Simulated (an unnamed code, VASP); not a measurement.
# Cross-check of ZrSeS between VASP and the unnamed code

Wanted: the spread between two codes on one cell, functional and k mesh. The cell is taken from a series of runs on this material, whose earlier steps may have relaxed, scaled, displaced or heated it; both programs get it as it stands.

Main program and level: unnamed code; plane waves, with VASP 6.6.1 beside it; PBEsol.

### 1. The structure

The cell holds 3 atoms: 1 Zr, 1 S and 1 Se. Its edges and angles: a = 3.685 Å, b = 3.685 Å, c = 30.000 Å, α = 90.0°, β = 90.0°, γ = 120.0°. It derives from ZrSeS. Vacuum lies along c.

Structure file:

```
Zr S Se
1.0
     3.68533    0.00000    0.00000
    -1.84267    3.19159    0.00000
     0.00000    0.00000   30.00000
Zr S Se
1 1 1
Direct
  0.00000 0.00000 0.33493
  0.33333 0.66667 0.38126
  0.66667 0.33333 0.28048
```

### 2. VASP: zone-centre phonons, PBEsol

Second derivatives magnify differences that forces hide, and they need a tight electronic threshold.

Lines of VASP's logs that name or quote its potential files are left out.

INCAR reads:

```
SYSTEM = ZrSeS
PREC = Accurate
ENCUT = 500
EDIFF = 1E-08
NELM = 120
ISMEAR = 0
SIGMA = 0.01
LREAL = .FALSE.
ALGO = Normal
GGA = PS
NBANDS = 18
LASPH = .TRUE.
LORBIT = 11
LWAVE = .FALSE.
LCHARG = .FALSE.
ISIF = 2
LDIPOL = .TRUE.
IDIPOL = 3
DIPOL = 0.5 0.5 0.332
LVHAR = .TRUE.
IBRION = 8
GGA_COMPAT = .FALSE.
EFERMI = MIDGAP
NELMDL = -8
KPAR = 2
```

POSCAR reads:

```
ZrSeS
1.0
    3.6853340602      0.0000000000      0.0000000000
   -1.8426670301      3.1915929175      0.0000000000
    0.0000000000      0.0000000000     30.0000000000
Zr S Se
1 1 1
Direct
    0.0000000000      0.0000000000      0.3349282249
    0.3333333333      0.6666666667      0.3812583973
    0.6666666667      0.3333333333      0.2804800446
```

KPOINTS reads:

```
Automatic mesh
0
Gamma
12 12 1
0 0 0
```

The projector-augmented-wave data sets are Zr_sv, S and Se (PBE family, release 64).

The run is started by

```sh
mpirun -np 2 vasp_std
```

Numbers of over 12 decimals in the logs are rounded to 6 here.

Output:

```text
[banner, memory and clock lines left out]
running    2 mpi-ranks, on    1 nodes
 distrk:  each k-point on    1 cores,    2 groups
 distr:  one band on    1 cores,    1 groups

 POSCAR found type information on POSCAR ZrS Se
 POSCAR found :  3 types and       3 ions
|                                                                             |
|               ----> ADVICE to this user running VASP <----                  |
|                                                                             |
|     You enforced a specific xc type in the INCAR file but a different       |
|     [... a line on the potential file left out ...]
|     I HOPE YOU KNOW WHAT YOU ARE DOING!                                     |
|                                                                             |

 LDA part: xc-table for (Slater+PW92), standard interpolation
 POSCAR, INCAR and KPOINTS ok, starting setup
 FFT: planning ... GRIDC
 FFT: planning ... GRID_SOFT
 FFT: planning ... GRID
 WAVECAR not read
 entering main loop
       N       E                     dE             d eps       ncg     rms          rms(c)
DAV:   1     0.171858238174E+03    0.17186E+03   -0.97633E+03   884   0.934E+02
DAV:   2    -0.139452515425E+01   -0.17325E+03   -0.16994E+03   946   0.211E+02
DAV:   3    -0.227195237239E+02   -0.21325E+02   -0.21239E+02  1232   0.694E+01
DAV:   4    -0.234002224610E+02   -0.68070E+00   -0.67972E+00   968   0.112E+01
DAV:   5    -0.234254294688E+02   -0.25207E-01   -0.25196E-01  1144   0.200E+00
DAV:   6    -0.234257810663E+02   -0.35160E-03   -0.35155E-03   968   0.264E-01
DAV:   7    -0.234257922448E+02   -0.11179E-04   -0.11178E-04  1144   0.395E-02
DAV:   8    -0.234257924463E+02   -0.20148E-06   -0.20138E-06  1000   0.617E-03    0.156E+01
DAV:   9    -0.217368633334E+02    0.16889E+01   -0.57119E+00   746   0.134E+01    0.690E+00
DAV:  10    -0.216461276501E+02    0.90736E-01   -0.64411E-01  1006   0.430E+00    0.247E+00
DAV:  11    -0.216434916341E+02    0.26360E-02   -0.78005E-02   904   0.168E+00    0.707E-01
DAV:  12    -0.216414430372E+02    0.20486E-02   -0.96346E-03   928   0.714E-01    0.284E-01
DAV:  13    -0.216408336982E+02    0.60934E-03   -0.14650E-03   960   0.247E-01    0.116E-01
DAV:  14    -0.216405323458E+02    0.30135E-03   -0.29614E-04   984   0.947E-02    0.396E-02
[...]
DAV:  24    -0.216411642903E+02   -0.15099E-05   -0.11201E-08   824   0.522E-04    0.242E-04
DAV:  25    -0.216411691262E+02   -0.48359E-05   -0.14759E-07   796   0.910E-04    0.195E-04
DAV:  26    -0.216411705095E+02   -0.13833E-05   -0.19730E-08   814   0.349E-04    0.950E-05
DAV:  27    -0.216411713046E+02   -0.79520E-06   -0.73654E-09   750   0.249E-04    0.101E-04
DAV:  28    -0.216411714869E+02   -0.18229E-06    0.85843E-11   704   0.109E-04    0.284E-05
DAV:  29    -0.216411715406E+02   -0.53677E-07    0.74576E-10   620   0.537E-05    0.219E-05
DAV:  30    -0.216411715522E+02   -0.11588E-07    0.93297E-10   584   0.225E-05    0.102E-05
DAV:  31    -0.216411715592E+02   -0.70254E-08    0.96084E-10   578   0.206E-05
   1 F= -.21641172E+02 E0= -.21641172E+02  d E =0.000000E+00
 Linear response reoptimize wavefunctions to high precision
DAV:   1    -0.216411715602E+02   -0.94769E-09    0.97766E-10   578   0.746E-06
DAV:   2    -0.216411715602E+02   -0.25466E-10    0.97903E-10   472   0.273E-06
 Linear response DOF=           6
 Linear response progress:
  Degree of freedom:   1/  6
       N       E                     dE             d eps       ncg     rms          rms(c)
RMM:   1    -0.716040715069E+00   -0.71604E+00    0.30161E+00  2947   0.147E+01
RMM:   2    -0.662735319737E+00    0.53305E-01   -0.21749E-01  4263   0.286E+00    0.231E-01
RMM:   3    -0.664965213900E+00   -0.22299E-02   -0.40022E-02  5115   0.907E-01    0.957E-02
RMM:   4    -0.667481261105E+00   -0.25160E-02   -0.95283E-03  6531   0.326E-01    0.553E-02
RMM:   5    -0.667809815764E+00   -0.32855E-03   -0.52624E-04  6634   0.104E-01    0.226E-02
RMM:   6    -0.667759620670E+00    0.50195E-04   -0.13374E-04  6753   0.537E-02    0.454E-03
[...]
RMM:  30    -0.803476248924E+00    0.16239E-06    0.77519E-07  1615   0.247E-04    0.163E-06
RMM:  31    -0.803476177332E+00    0.71592E-07    0.89676E-07  1683   0.221E-04    0.316E-06
RMM:  32    -0.803476122054E+00    0.55278E-07    0.73499E-07  1657   0.200E-04    0.357E-06
RMM:  33    -0.803476052293E+00    0.69761E-07    0.86644E-07  1662   0.182E-04    0.513E-06
RMM:  34    -0.803476063084E+00   -0.10791E-07    0.77748E-07  1521   0.164E-04    0.964E-06
RMM:  35    -0.803476080740E+00   -0.17656E-07    0.75842E-07  1420   0.150E-04    0.154E-05
RMM:  36    -0.803476082171E+00   -0.14309E-08    0.72010E-07  1244   0.136E-04    0.199E-05
RMM:  37    -0.803476091837E+00   -0.96663E-08    0.73215E-07  1327   0.123E-04    0.240E-05
RMM:  38    -0.803476091791E+00    0.46894E-10    0.67846E-07  1186   0.112E-04    0.271E-05
RMM:  39    -0.803476095768E+00   -0.39777E-08    0.65104E-07  1250   0.103E-04    0.303E-05
RMM:  40    -0.803476096416E+00   -0.64813E-09    0.61439E-07  1154   0.941E-05    0.329E-05
RMM:  41    -0.803476092480E+00    0.39361E-08    0.59355E-07  1158   0.862E-05    0.353E-05
RMM:  42    -0.803476093109E+00   -0.62881E-09    0.55997E-07  1127   0.791E-05    0.375E-05
[...]
RMM:  16    -0.104110400490E+00   -0.10643E-08   -0.11049E-07  7116   0.219E-05    0.110E-06
RMM:  17    -0.104110401378E+00   -0.88770E-09   -0.86682E-08  6760   0.132E-05    0.127E-06
 first order change of Fermi-energy  -0.28580E-01
 force on displaced ion       2 direction 1 :  -4.955   0.001   0.002
 Linear response progress:
  Degree of freedom:   4/  6
       N       E                     dE             d eps       ncg     rms          rms(c)
RMM:   1    -0.165615379586E+00   -0.16562E+00   -0.17979E-01  1772   0.191E+00
RMM:   2    -0.135825105568E+00    0.29790E-01   -0.20283E-02  1330   0.637E-01    0.275E-01
RMM:   3    -0.133468656744E+00    0.23564E-02   -0.67887E-03  1297   0.312E-01    0.177E-01
RMM:   4    -0.133393189663E+00    0.75467E-04   -0.65331E-04  1301   0.123E-01    0.878E-02
RMM:   5    -0.133665289602E+00   -0.27210E-03   -0.29113E-04  1525   0.617E-02    0.227E-02
RMM:   6    -0.133750824567E+00   -0.85535E-04   -0.72051E-05  1603   0.291E-02    0.731E-03
RMM:   7    -0.133790776663E+00   -0.39952E-04   -0.16451E-05  1607   0.146E-02    0.423E-03
RMM:   8    -0.133835825058E+00   -0.45048E-04   -0.13054E-05  1595   0.850E-03    0.173E-03
RMM:   9    -0.133861574920E+00   -0.25750E-04   -0.22013E-05  1667   0.460E-03    0.120E-03
RMM:  10    -0.133887778742E+00   -0.26204E-04   -0.30943E-06  1551   0.294E-03    0.598E-04
RMM:  11    -0.133906270177E+00   -0.18491E-04   -0.54544E-06  1606   0.216E-03    0.337E-04
RMM:  12    -0.133913566305E+00   -0.72961E-05   -0.45251E-06  1611   0.149E-03    0.207E-04
RMM:  13    -0.133916715887E+00   -0.31496E-05   -0.32283E-06  1624   0.963E-04    0.116E-04
RMM:  14    -0.133916821961E+00   -0.10607E-06   -0.41965E-07  1618   0.690E-04    0.101E-04
[...]
RMM:  20    -0.133912762058E+00    0.13197E-06   -0.10313E-07  1603   0.378E-05    0.506E-06
RMM:  21    -0.133912723769E+00    0.38289E-07   -0.11130E-07  1511   0.296E-05    0.161E-06
RMM:  22    -0.133912736573E+00   -0.12804E-07   -0.10583E-07  1682   0.155E-05    0.166E-06
RMM:  23    -0.133912769959E+00   -0.33386E-07    0.72759E-09  1603   0.103E-05    0.857E-07
RMM:  24    -0.133912795076E+00   -0.25117E-07   -0.15696E-08  1524   0.875E-06    0.687E-07
RMM:  25    -0.133912833474E+00   -0.38398E-07   -0.13803E-08  1563   0.704E-06    0.516E-07
RMM:  26    -0.133912863356E+00   -0.29882E-07    0.19045E-09  1474   0.626E-06    0.370E-07
RMM:  27    -0.133912872205E+00   -0.88490E-08    0.18479E-08  1366   0.569E-06    0.237E-07
 first order change of Fermi-energy  -0.12761E+01
 force on displaced ion       2 direction 3 :   0.000  -0.000  -2.608
 Linear response progress:
  Degree of freedom:   5/  6
       N       E                     dE             d eps       ncg     rms          rms(c)
RMM:   1    -0.846632207612E-01   -0.84663E-01   -0.22138E-02  6796   0.124E+00
RMM:   2    -0.784240001295E-01    0.62392E-02   -0.79945E-03  5263   0.378E-01    0.917E-02
RMM:   3    -0.787844499677E-01   -0.36045E-03   -0.11894E-03  5812   0.132E-01    0.535E-02
RMM:   4    -0.792193601417E-01   -0.43491E-03   -0.32348E-04  5618   0.807E-02    0.977E-03
RMM:   5    -0.791950596026E-01    0.24301E-04   -0.10558E-04  6282   0.330E-02    0.602E-03
RMM:   6    -0.792003372854E-01   -0.52777E-05   -0.22632E-05  6647   0.146E-02    0.330E-03
RMM:   7    -0.792109823231E-01   -0.10645E-04   -0.48797E-06  6875   0.655E-03    0.207E-03
RMM:   8    -0.792153567275E-01   -0.43744E-05   -0.87000E-06  6712   0.354E-03    0.446E-04
RMM:   9    -0.792170120379E-01   -0.16553E-05    0.37953E-06  6970   0.176E-03    0.291E-04
RMM:  10    -0.792173308202E-01   -0.31878E-06   -0.21951E-06  7080   0.889E-04    0.776E-05
RMM:  11    -0.792174398985E-01   -0.10908E-06    0.10226E-06  7145   0.449E-04    0.791E-05
RMM:  12    -0.792175258188E-01   -0.85920E-07   -0.84143E-07  6834   0.254E-04    0.563E-05
RMM:  13    -0.792173920209E-01    0.13380E-06    0.27694E-07  6857   0.149E-04    0.188E-05
RMM:  14    -0.792174225418E-01   -0.30521E-07   -0.28763E-07  7205   0.849E-05    0.109E-05
RMM:  15    -0.792174287931E-01   -0.62513E-08    0.54298E-08  7302   0.443E-05    0.101E-05
 first order change of Fermi-energy  -0.16188E+00
 force on displaced ion       3 direction 1 :  -3.430  -0.001  -0.001
 Linear response progress:
  Degree of freedom:   6/  6
       N       E                     dE             d eps       ncg     rms          rms(c)
RMM:   1    -0.138529003704E+00   -0.13853E+00   -0.89958E-02  1783   0.156E+00
RMM:   2    -0.112902113003E+00    0.25627E-01   -0.11271E-02  1333   0.553E-01    0.209E-01
RMM:   3    -0.111037158987E+00    0.18650E-02   -0.56232E-03  1297   0.269E-01    0.119E-01
RMM:   4    -0.110969779487E+00    0.67379E-04   -0.56788E-04  1393   0.108E-01    0.730E-02
RMM:   5    -0.111181114931E+00   -0.21134E-03   -0.24158E-04  1518   0.580E-02    0.209E-02
RMM:   6    -0.111268049292E+00   -0.86934E-04   -0.64877E-05  1590   0.278E-02    0.984E-03
RMM:   7    -0.111330012046E+00   -0.61963E-04   -0.10900E-05  1592   0.149E-02    0.516E-03
RMM:   8    -0.111396365713E+00   -0.66354E-04   -0.14704E-05  1509   0.974E-03    0.229E-03
RMM:   9    -0.111412817949E+00   -0.16452E-04   -0.11299E-05  1638   0.463E-03    0.120E-03
RMM:  10    -0.111452096924E+00   -0.39279E-04   -0.18214E-06  1485   0.388E-03    0.673E-04
RMM:  11    -0.111470257303E+00   -0.18160E-04   -0.49394E-07  1589   0.258E-03    0.434E-04
RMM:  12    -0.111476023299E+00   -0.57660E-05   -0.37258E-07  1660   0.142E-03    0.246E-04
RMM:  13    -0.111478842489E+00   -0.28192E-05    0.21470E-06  1598   0.101E-03    0.137E-04
RMM:  14    -0.111478866348E+00   -0.23859E-07   -0.21577E-07  1574   0.865E-04    0.129E-04
RMM:  15    -0.111478292195E+00    0.57415E-06   -0.18194E-07  1658   0.448E-04    0.100E-04
RMM:  16    -0.111477127262E+00    0.11649E-05   -0.22642E-07  1497   0.394E-04    0.577E-05
RMM:  17    -0.111476381745E+00    0.74552E-06    0.71118E-07  1715   0.164E-04    0.320E-05
RMM:  18    -0.111475650253E+00    0.73149E-06    0.81810E-08  1551   0.102E-04    0.175E-05
RMM:  19    -0.111475426611E+00    0.22364E-06    0.88374E-09  1687   0.559E-05    0.917E-06
RMM:  20    -0.111475224620E+00    0.20199E-06   -0.11011E-07  1532   0.417E-05    0.392E-06
RMM:  21    -0.111475216420E+00    0.82002E-08   -0.91852E-08  1694   0.216E-05    0.465E-06
 first order change of Fermi-energy  -0.69930E+00
 force on displaced ion       3 direction 3 :  -0.000  -0.000  -2.857
 Linear response finished
```

Parts of OUTCAR (step 2):

```text
ion  position               nearest neighbor table
   1  0.000  0.000  0.335-   2 2.54   2 2.54   2 2.54   3 2.68   3 2.68   3 2.68
   2  0.333  0.667  0.381-   1 2.54   1 2.54   1 2.54
   3  0.667  0.333  0.280-   1 2.68   1 2.68   1 2.68

  LATTYP: Found a hexagonal cell.
 ALAT       =     3.6853340602
 C/A-ratio  =     8.1403746607

 Subroutine GETGRP returns: Found  6 space group operations
 (whereof  6 operations were pure point group operations)

The static configuration has the point symmetry C_3v.

 Found     19 irreducible k-points:

   k-points           NKPTS =     19   k-points in BZ     NKDIM =     19   number of bands    NBANDS=     18

   dimension x,y,z NGX =    28 NGY =   28 NGZ =  224
   dimension x,y,z NGXF=    56 NGYF=   56 NGZF=  448

   ENCUT  =  500.0 eV  36.75 Ry    6.06 a.u.   6.72  6.72 54.70*2*pi/ulx,y,z

   NELECT =      24.0000    total number of electrons

 k-points in reciprocal lattice and weights: Automatic mesh
   0.00000000  0.00000000  0.00000000       0.007
   0.08333333 -0.00000000  0.00000000       0.042
   0.16666667 -0.00000000  0.00000000       0.042
   0.25000000  0.00000000  0.00000000       0.042
   0.33333333 -0.00000000  0.00000000       0.042
   0.41666667 -0.00000000  0.00000000       0.042
   0.50000000  0.00000000  0.00000000       0.021
   0.08333333  0.08333333  0.00000000       0.042
   0.16666667  0.08333333  0.00000000       0.083
[...]
0.33333333  0.25000000  0.00000000       0.083
   0.33333333  0.33333333  0.00000000       0.014

 dipolmoment           0.000000      0.000000     -0.003923 electrons x Angstroem

 average (electrostatic) potential at core
       1 -87.5487       2 -94.6238       3 -60.8614

  Total        0.0384617      0.0384617      0.0487812     -0.0000000      0.0000000      0.0000000
  in kB        0.1746357      0.1746357      0.2214917     -0.0000000      0.0000000      0.0000000
  external PRESSURE =       0.1902544 kB  Pullay stress =       0.0000000 kB

  energy-cutoff  :      500.00
  volume of cell :      352.86
      direct lattice vectors                 reciprocal lattice vectors
     3.685334060  0.000000000  0.000000000     0.271345822  0.156661583  0.000000000
    -1.842667030  3.191592917  0.000000000     0.000000000  0.313323167  0.000000000
     0.000000000  0.000000000 30.000000000     0.000000000  0.000000000  0.033333333

 POSITION                                       TOTAL-FORCE (eV/Angst)
 -----------------------------------------------------------------------------------
      0.00000      0.00000     10.04785         0.000000     -0.000000      0.006981
     -0.00000      2.12773     11.43775        -0.000000      0.000000      0.018592
      1.84267      1.06386      8.41440         0.000000     -0.000000     -0.025574
 -----------------------------------------------------------------------------------
    total drift:                               -0.000000     -0.000000      0.000003

 Eigenvectors and eigenvalues of the dynamical matrix
 ----------------------------------------------------

   1 f  =   11.055030 THz    69.460802 2PiTHz  368.756110 cm-1    45.719910 meV
             X         Y         Z           dx          dy          dz
      0.000000  0.000000 10.047847    -0.000000    0.000000    0.956142
     -0.000000  2.127729 11.437752     0.000000    0.000000   -0.277941
      1.842667  1.063864  8.414401     0.000000    0.000000   -0.092418

   2 f  =    7.257482 THz    45.600102 2PiTHz  242.083528 cm-1    30.014519 meV
             X         Y         Z           dx          dy          dz
      0.000000  0.000000 10.047847    -0.000000    0.000000   -0.136191
     -0.000000  2.127729 11.437752     0.000000    0.000000   -0.701209
      1.842667  1.063864  8.414401     0.000000    0.000000    0.699827

   3 f  =    6.706783 THz    42.139962 2PiTHz  223.714210 cm-1    27.737014 meV
             X         Y         Z           dx          dy          dz
      0.000000  0.000000 10.047847    -0.260039   -0.000002    0.000000
     -0.000000  2.127729 11.437752     0.916019    0.000007   -0.000000
      1.842667  1.063864  8.414401    -0.305434   -0.000002    0.000000

   4 f  =    6.706783 THz    42.139962 2PiTHz  223.714210 cm-1    27.737014 meV
             X         Y         Z           dx          dy          dz
      0.000000  0.000000 10.047847    -0.000002    0.260039   -0.000000
     -0.000000  2.127729 11.437752     0.000007   -0.916019   -0.000000
      1.842667  1.063864  8.414401    -0.000002    0.305434   -0.000000

   5 f  =    3.538923 THz    22.235707 2PiTHz  118.045755 cm-1    14.635802 meV
             X         Y         Z           dx          dy          dz
      0.000000  0.000000 10.047847     0.696879   -0.000008    0.000000
     -0.000000  2.127729 11.437752    -0.040918    0.000000   -0.000000
      1.842667  1.063864  8.414401    -0.716021    0.000008    0.000000

   6 f  =    3.538923 THz    22.235707 2PiTHz  118.045755 cm-1    14.635802 meV
             X         Y         Z           dx          dy          dz
      0.000000  0.000000 10.047847     0.000008    0.696879    0.000000
     -0.000000  2.127729 11.437752    -0.000000   -0.040918   -0.000000
      1.842667  1.063864  8.414401    -0.000008   -0.716021    0.000000

   7 f/i=    0.016161 THz     0.101540 2PiTHz    0.539060 cm-1     0.066835 meV
             X         Y         Z           dx          dy          dz
      0.000000  0.000000 10.047847    -0.124285    0.656729   -0.000000
     -0.000000  2.127729 11.437752    -0.074201    0.392084    0.000000
      1.842667  1.063864  8.414401    -0.116722    0.616766   -0.000000

   8 f/i=    0.016161 THz     0.101540 2PiTHz    0.539060 cm-1     0.066835 meV
             X         Y         Z           dx          dy          dz
      0.000000  0.000000 10.047847    -0.656729   -0.124285    0.000000
     -0.000000  2.127729 11.437752    -0.392084   -0.074201   -0.000000
      1.842667  1.063864  8.414401    -0.616766   -0.116722    0.000000

   9 f/i=    5.989132 THz    37.630828 2PiTHz  199.775950 cm-1    24.769050 meV
             X         Y         Z           dx          dy          dz
      0.000000  0.000000 10.047847    -0.000000   -0.000000   -0.259314
     -0.000000  2.127729 11.437752    -0.000000   -0.000000   -0.656547
      1.842667  1.063864  8.414401    -0.000000   -0.000000   -0.708309

 ELASTIC MODULI CONTR FROM IONIC RELAXATION (kBar)
 Direction    XX          YY          ZZ          XY          YZ          ZX
 --------------------------------------------------------------------------------
 XX         -92.7100    -55.7245   -129.6353      0.0000     50.4489     -0.0000
 YY         -55.7245    -92.7100   -129.6353      0.0000    -50.4489     -0.0000
 ZZ        -129.6353   -129.6353   -227.0985      0.0000      0.0000     -0.0000
 XY           0.0000      0.0000      0.0000    -18.4927     -0.0000     46.0132
 YZ          50.4489    -50.4489      0.0000     -0.0000   -145.8600      0.0000
 ZX          -0.0000     -0.0000     -0.0000     46.0132      0.0000   -120.1710
 --------------------------------------------------------------------------------

 vacuum level on the upper side and lower side of the slab         2.072         2.132
```

The gap is read on the k-mesh alone, so it is an upper bound where the band edges lie off the mesh. Energies printed during the response cycles are not total energies of the cell. The PAW data sets were made with PBE, which is usual practice but a small mismatch for other functionals.

### A fault in the set-up: the dipole correction in a response run

The input of VASP's phonon run in step 2 combines linear response (IBRION = 8) with the dipole correction (LDIPOL). VASP doesn't warn of that, but in this version the combination can spoil the modes that move atoms along the normal. The modes show it: a free slab can be moved in any direction at no cost, so three of them must be zero, yet only two lie within 10 cm⁻¹ of zero.

The rerun leaves the dipole correction out. Changes to INCAR:

```diff
-LDIPOL = .TRUE.
-IDIPOL = 3
-DIPOL = 0.5 0.5 0.332
-LVHAR = .TRUE.
-KPAR = 2
+KPAR = 8
```

KPAR shares the k points among the ranks. The runs side by side:

| run | LDIPOL |
| --- | --- |
| first run | on |
| rerun | off |
| finite displacements | on |

The modes in cm⁻¹, with imaginary ones negative and each column sorted, so that a row need not be the same vibration throughout:

| no. | first run | rerun | finite displacements |
| --- | --- | --- | --- |
| 1 | -199.8 | 0.0 | -0.1 |
| 2 | -0.5 | 0.0 | -0.1 |
| 3 | -0.5 | 0.0 | 0.0 |
| 4 | 118.0 | 117.5 | 117.5 |
| 5 | 118.0 | 117.5 | 117.5 |
| 6 | 223.7 | 223.6 | 223.6 |
| 7 | 223.7 | 223.6 | 223.6 |
| 8 | 242.1 | 228.1 | 228.1 |
| 9 | 368.8 | 319.4 | 320.0 |

Finite displacements (IBRION = 6) are an independent check, and do work with the dipole correction. Row by row, the rerun and that check differ by at most 0.6 cm⁻¹. The first run was on 2 MPI ranks of AMD EPYC 7R43 (Zen 3), shared host. The new runs used another build of VASP 6.6.1, on 8 MPI ranks of AMD EPYC (Zen 4) in a virtual machine, shared host.

Row by row, the first run and the rerun differ most at no. 1 (-199.8 against 0.0 cm⁻¹), no. 8 (242.1 against 228.1 cm⁻¹) and no. 9 (368.8 against 319.4 cm⁻¹). The new values replace the first ones. The other numbers above are still those of the first settings.

[end of part 1 of 2]

[Lines on the potential files, build, host, timing and source positions are cut from VASP's logs without a mark.]

[Logs are printed without paths, hosts, clocks, repeated set-up lines and the standing remarks that a program may print on its own settings, such as how far it seeks lower states.]

[Hosts, paths, dates, database ids (printed as entryN), source tags and the programs' standing remarks are cut or masked in the printed files.]

[VASP runs that did not converge can be left out without a line of their own.]
